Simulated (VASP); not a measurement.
Runs of VASP 6.6.1 on Al5C. The rows' cells differ; the cell of one of them follows. Symmetry: F-43m, No. 216, cubic system. The conventional cell has a = 7.077 Å, b = 7.077 Å, c = 7.077 Å, α = 90.00°, β = 90.00°, γ = 90.00°. Al (site symmetry -43m) has 12 Al at 2.93 Å and 4 C at 3.06 Å as nearest neighbours. Around Al (site symmetry 3m) lie 6 Al at 2.50 Å. C (site symmetry -43m) has 16 Al at 2.93 to 3.06 Å as nearest neighbours. The cell was built by a generator and needn't be a form met in nature.

| task | cell | k mesh | cutoff (eV) | mesh quality | gap on the mesh (eV) | pressure (GPa) | relaxed volume (Å³/atom) |
| --- | --- | --- | --- | --- | --- | --- | --- |
| relaxation of cell and atoms | relaxed from: species swapped into the HoCu5 type (F-43m, No. 216) | 4 × 4 × 4 | 600 | coarse | - | -0.1 | (a) |
| single point | species swapped into the HoCu5 type (F-43m, No. 216) | 4 × 4 × 4 | 520 | coarse | none | 0.3 | - |
| relaxation of cell and atoms | relaxed from: species swapped into the HoCu5 type (F-43m, No. 216) | 10 × 10 × 10 | 600 | not flagged | - | 0.0 | 16.33 |
| single point | species swapped into the HoCu5 type (F-43m, No. 216) | 10 × 10 × 10 | 520 | not flagged | none | 0.0 | - |

Alike in all rows: level PBE; potentials or basis VASP PAW PBE potentials, release 64 (Al, C); no spin polarisation; smearing gaussian 0.1 eV.

**Question.** Fill in the values left out.

**Answer.** (a) 16.13.

Caveats: some runs use coarse meshes; the bands computed are all filled at some k points, so no gap is given (some runs).

A gap of «none» marks a metal or a gap under the smearing width.

Wall times with 6 atoms in the input: PBE single point (2 runs), 45 s to 3.6 min each; PBE cell relaxation (2 runs), 1.8 to 8.8 min each. They ran on one MPI rank of AMD EPYC 7571. Launch command: `mpirun -np 1 vasp_std > vasp.out`. Each time covers all that its run computed. The hosts were shared with other jobs.

A second look at the settings:

There is a warning in the output of some of the VASP runs behind these results:

```
Your highest band is occupied at some k-points! Unless you are
performing a calculation for an insulator or semiconductor, without
unoccupied bands, you have included TOO FEW BANDS!! Please increase
the parameter NBANDS in file INCAR to ensure that the highest band
is unoccupied at all k-points. It is always recommended to include
a few unoccupied bands to accelerate the convergence of
molecular-dynamics runs (even for insulators or semiconductors),
since the presence of unoccupied bands improves wavefunction
prediction and helps to suppress 'band-crossings'.
```

With so few bands the highest one wasn't always empty. A run without an empty band can't tell whether further states should be occupied, and if they should, its results are off.

Each run in the table below was done again with the change shown and all else as before. The warning no longer appears. No other runs are compared here.

| run | change | quantity | first run | second run |
| --- | --- | --- | --- | --- |
| Al5C, PBE, 4×4×4 mesh | NBANDS default → 19 | relaxed volume per atom (Å³) | 16.13 | 16.12 |
| Al5C, PBE, 10×10×10 mesh | NBANDS default → 19 | relaxed volume per atom (Å³) | 16.33 | 16.34 |

The values in the table hardly move, which could only be known by checking.

All runs used VASP 6.6.1, the later ones in a build with local bug fixes. The second runs took 54 s to 203 s each on one core of an Intel Xeon, on a shared host.
